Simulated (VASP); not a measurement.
# MgO (P1) in VASP: notebook, part 2 of 2

VASP 6.6.1. Earlier steps stand in the parts before.

## 3. Single point, LDA

Input file INCAR:

```
SYSTEM = MgO
PREC     = Accurate       ! precision mode
ENCUT    = 750            ! plane-wave cutoff, eV
EDIFF    = 1E-6           ! SCF threshold, eV
ISMEAR   = 0              ! smearing method
SIGMA    = 0.05           ! smearing width, eV
LREAL    = .FALSE.        ! projectors in reciprocal space
LASPH    = .TRUE.         ! aspherical terms in the spheres
NELM     = 120            ! most SCF steps
ALGO     = Normal         ! electronic algorithm
ISIF     = 2              ! what is computed and relaxed
LWAVE    = .FALSE.        ! write WAVECAR
LCHARG   = .FALSE.        ! write CHGCAR
NBANDS   = 60             ! bands
GGA_COMPAT= .FALSE.
```

Input file KPOINTS:

```
regular mesh
0
G
  9 9 2
  0 0 0
```

Input file POSCAR:

```
MgO
1.0
    2.0806186598     -2.0806186598      0.0000000000
    2.0806186598      0.0000000000     -2.0806186598
    8.8426293040      8.3224746391      7.8023199742
Mg O
6 6
Direct
    1.0000000000     -0.0937500000      0.3750000000
    0.3333333333      0.2812500000      0.2083333333
    0.6666666667      0.5312500000      0.5416666667
    1.0000000000      0.7812500000      0.8750000000
    0.3333333333      0.1562500000      0.7083333333
    0.6666666667      0.6562500000      0.0416666667
    0.6666666667      0.5937500000      0.2916666667
    0.0000000000     -0.0312500000      0.1250000000
    0.3333333333      0.2187500000      0.4583333333
    0.6666666667      0.4687500000      0.7916666667
    1.0000000000      0.8437500000      0.6250000000
    0.3333333333      0.0937500000      0.9583333333
```

Potentials or basis: VASP PAW LDA potentials, release 64 (Mg_sv, O).

Command:

```
cat potpaw_LDA.64/Mg_sv/POTCAR potpaw_LDA.64/O/POTCAR > POTCAR
mpirun -np 1 vasp_std > vasp.out
```

OUTCAR:

```text
SYSTEM = MgO
   PREC = Accurate
   ENCUT = 750
   EDIFF = 1E-6
   ISMEAR = 0
   LREAL = .FALSE.
   LASPH = .TRUE.
   NELM = 120
   ISIF = 2

 ion  position               nearest neighbor table
   1  0.000  0.906  0.375-   7 2.08   9 2.08   7 2.08   9 2.08   7 2.08   9 2.08
   2  0.333  0.281  0.208-   8 2.08   8 2.08   8 2.08   7 2.08   7 2.08   7 2.08
   3  0.667  0.531  0.542-  11 2.08  11 2.08  11 2.08   9 2.08   9 2.08   9 2.08
   4  0.000  0.781  0.875-  10 2.08  12 2.08  10 2.08  12 2.08  10 2.08  12 2.08
   5  0.333  0.156  0.708-  11 2.08  11 2.08  11 2.08  10 2.08  10 2.08  10 2.08
   6  0.667  0.656  0.042-  12 1.64   8 2.08   8 2.08   8 2.08
   7  0.667  0.594  0.292-   1 2.08   1 2.08   1 2.08   2 2.08   2 2.08   2 2.08
   8  0.000  0.969  0.125-   2 2.08   6 2.08   6 2.08   2 2.08   6 2.08   2 2.08
   9  0.333  0.219  0.458-   1 2.08   1 2.08   1 2.08   3 2.08   3 2.08   3 2.08
  10  0.667  0.469  0.792-   4 2.08   4 2.08   4 2.08   5 2.08   5 2.08   5 2.08
  11  0.000  0.844  0.625-   3 2.08   5 2.08   3 2.08   5 2.08   3 2.08   5 2.08
  12  0.333  0.094  0.958-   6 1.64   4 2.08   4 2.08   4 2.08

  LATTYP: Found a base centered monoclinic cell.
 ALAT       =     2.9424391268
[... 1725 lines left out ...]
------------------------ aborting loop because EDIFF is reached ----------------------------------------

  FORCE on cell =-STRESS in cart. coord.  units (eV):
  Direction    XX          YY          ZZ          XY          YZ          ZX
  --------------------------------------------------------------------------------------
  -------------------------------------------------------------------------------------
  Total        0.2648482      0.5167632      9.4442005     -0.8474160      2.1949573      3.2553394
  in kB        3.9259870      7.6602586    139.9964638    -12.5617039     32.5370327     48.2556477
  external PRESSURE =      50.5275698 kB  Pullay stress =       0.0000000 kB

 VOLUME and BASIS-vectors are now :
 -----------------------------------------------------------------------------
  energy-cutoff  :      750.00
  volume of cell :      108.08
      direct lattice vectors                 reciprocal lattice vectors
     2.080618660 -2.080618660  0.000000000     0.160208759 -0.320417518  0.160208759
     2.080618660  0.000000000 -2.080618660     0.150195712  0.150195712 -0.330430565
     8.842629304  8.322474639  7.802319974     0.040052190  0.040052190  0.040052190

 POSITION                                       TOTAL-FORCE (eV/Angst)
 -----------------------------------------------------------------------------------
      5.20155      3.12093      1.04031         0.024607      0.024964      0.025283
      3.12093      1.04031      1.04031         0.040614      0.047130      0.051528
      7.28217      3.12093      3.12093         0.026071      0.026176      0.026051
      9.36278      7.28217      5.20155         0.045391     -0.262343     -0.202857
      7.28217      5.20155      5.20155         0.025118      0.024809      0.023995
      3.12093     -1.04031     -1.04031         1.756232      0.103703      6.373055
      5.20155      1.04031      1.04031        -0.033288     -0.021791     -0.019309
      3.12093      1.04031     -1.04031        -0.197304      0.235209      0.230931
      5.20155      3.12093      3.12093        -0.025782     -0.025273     -0.025109
      9.36278      5.20155      5.20155        -0.011480     -0.020141     -0.036900
      7.28217      5.20155      3.12093        -0.024980     -0.025442     -0.025948
      9.36278      7.28217      7.28217        -1.625198     -0.107002     -6.420720
 -----------------------------------------------------------------------------------
    total drift:                                0.000375      0.000923     -0.002454

  FREE ENERGIE OF THE ION-ELECTRON SYSTEM (eV)
  ---------------------------------------------------
  free  energy   TOTEN  =       -78.1649432297 eV

  energy  without entropy=      -78.1649432297  energy(sigma->0) =      -78.16494323
```

OSZICAR:

```text
N       E                     dE             d eps       ncg     rms          rms(c)
DAV:   1     0.151223832716E+04    0.15122E+04   -0.75183E+04  9904   0.249E+03
DAV:   2     0.558830532450E+02   -0.14564E+04   -0.14038E+04 10728   0.740E+02
DAV:   3    -0.686603910231E+02   -0.12454E+03   -0.12376E+03 12592   0.191E+02
DAV:   4    -0.871068332880E+02   -0.18446E+02   -0.18290E+02 15224   0.556E+01
DAV:   5    -0.884259414404E+02   -0.13191E+01   -0.13187E+01 12148   0.121E+01    0.211E+01
DAV:   6    -0.783869785871E+02    0.10039E+02   -0.33385E+01 11636   0.243E+01    0.725E+00
DAV:   7    -0.783336192234E+02    0.53359E-01   -0.28051E+00 13036   0.599E+00    0.394E+00
DAV:   8    -0.781862228492E+02    0.14740E+00   -0.33109E-01 11476   0.312E+00    0.952E-01
DAV:   9    -0.781642913426E+02    0.21932E-01   -0.54664E-02 12532   0.115E+00    0.154E-01
DAV:  10    -0.781649089160E+02   -0.61757E-03   -0.63708E-03 13184   0.346E-01    0.886E-02
DAV:  11    -0.781649678972E+02   -0.58981E-04   -0.28366E-04 13012   0.107E-01    0.480E-02
DAV:  12    -0.781649450938E+02    0.22803E-04   -0.10566E-04 11812   0.557E-02    0.199E-02
DAV:  13    -0.781649437918E+02    0.13020E-05   -0.81815E-06 11048   0.223E-02    0.745E-03
DAV:  14    -0.781649432297E+02    0.56206E-06   -0.22324E-06  9536   0.131E-02
   1 F= -.78164943E+02 E0= -.78164943E+02  d E =-.430197E-15
```

stdout:

```text
POSCAR found type information on POSCAR MgO
 POSCAR found :  2 types and      12 ions
 scaLAPACK will be used
 LDA part: xc-table for (Slater(with rela. corr.)+CA(PZ))
 , standard interpolation
 POSCAR, INCAR and KPOINTS ok, starting setup
 FFT: planning ... GRIDC
 FFT: planning ... GRID_SOFT
 FFT: planning ... GRID
 WAVECAR not read
 entering main loop
```

It took 8 min on 1 thread of Intel Xeon 6975P-C (Granite Rapids), shared host; peak memory 0.68 GiB.

What came out:

- Free energy: -78.1649 eV
- Pressure: 5.1 GPa
- Largest force: 6.624 eV/Å
- Band gap on the k mesh: 4.74 eV

Forces on the atoms (eV/Å):
```
Mg   0.025  0.025  0.025
Mg   0.041  0.047  0.052
Mg   0.026  0.026  0.026
Mg   0.045 -0.262 -0.203
Mg   0.025  0.025  0.024
Mg   1.756  0.104  6.373
O   -0.033 -0.022 -0.019
O   -0.197  0.235  0.231
O   -0.026 -0.025 -0.025
O   -0.011 -0.020 -0.037
O   -0.025 -0.025 -0.026
O   -1.625 -0.107 -6.421
```

Stress tensor (GPa, compression positive):
```
 0.39 -1.26  4.83
-1.26  0.77  3.25
 4.83  3.25 14.00
```

Caveat: the cell stands under pressure; an odd mesh through Γ misses points on the zone boundary, where band edges can lie; forces of over 1 eV/Å act on the atoms, so gaps and moduli don't describe the material at rest.
